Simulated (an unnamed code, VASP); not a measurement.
One calculation of Os, two programs

```xyz
4
Lattice="2.7870 0.0000 0.0000 -1.3935 2.4136 0.0000 0.0000 0.0000 8.9885" Properties=species:S:1:pos:R:3 pbc="T T T"
Os    0.0000    0.0000    0.0000
Os    0.0000    0.0000    4.4943
Os    0.0000    1.6091    6.7414
Os    1.3935    0.8045    2.2471
```

Alike in both runs: task relaxation of cell and atoms; functional PBE; k mesh 9 × 9 × 2; occupations gaussian, width 0.1 eV; no spin polarisation.

|  | VASP | unnamed code |
| --- | --- | --- |
| version | VASP 6.6.1 | unnamed code |
| potentials or method | VASP PAW PBE potentials, release 64 (Os), cutoff 600 eV | scalar-relativistic, plane waves, PAW |
| valence electrons in the cell | 32 | 64 |

The unnamed code gave:

| Item | Value |
| --- | --- |
| gap on the k mesh at the Fermi level, each at its own relaxed structure (eV) | none |
| relaxed volume (Å³/atom) | 14.31 |
| relaxed length of the cell vector where the two differ most in proportion (Å) | 8.850 |

Task: Estimate VASP's values.

Result: gap on the k mesh at the Fermi level, each at its own relaxed structure (eV): none; relaxed volume (Å³/atom): 14.31; relaxed length of the cell vector where the two differ most in proportion (Å): 8.848.

A gap of «none» marks a metal or a gap that the smearing closes. VASP's potentials hold 32 valence electrons a cell and the unnamed code's 64, so a difference there can come from the potentials and not from the codes.

Neither program's run includes spin-orbit coupling. Noted on VASP's run: too few bands were computed for a metal, which may touch its energy and stress.

A closer look at the VASP input:

The output of the VASP run above holds a warning:

```
Your highest band is occupied at some k-points! Unless you are
performing a calculation for an insulator or semiconductor, without
unoccupied bands, you have included TOO FEW BANDS!! Please increase
the parameter NBANDS in file INCAR to ensure that the highest band
is unoccupied at all k-points. It is always recommended to include
a few unoccupied bands to accelerate the convergence of
molecular-dynamics runs (even for insulators or semiconductors),
since the presence of unoccupied bands improves wavefunction
prediction and helps to suppress 'band-crossings'.
```

With 20 bands the highest one wasn't always empty. A run without an empty band can't tell whether further states should be occupied, and if they should, its results are off.

So the calculation was run again with this line in the INCAR, and nothing else changed:

```
NBANDS = 28
```

The warning no longer appears.

|  | first run | second run |
| --- | --- | --- |
| relaxed volume per atom (Å³) | 14.31 | 14.31 |
| relaxed length of the third cell vector (Å) | 8.848 | 8.848 |

Here the values hardly move, which could only be known by checking.

Both runs used VASP 6.6.1, the later one in a build with local bug fixes.
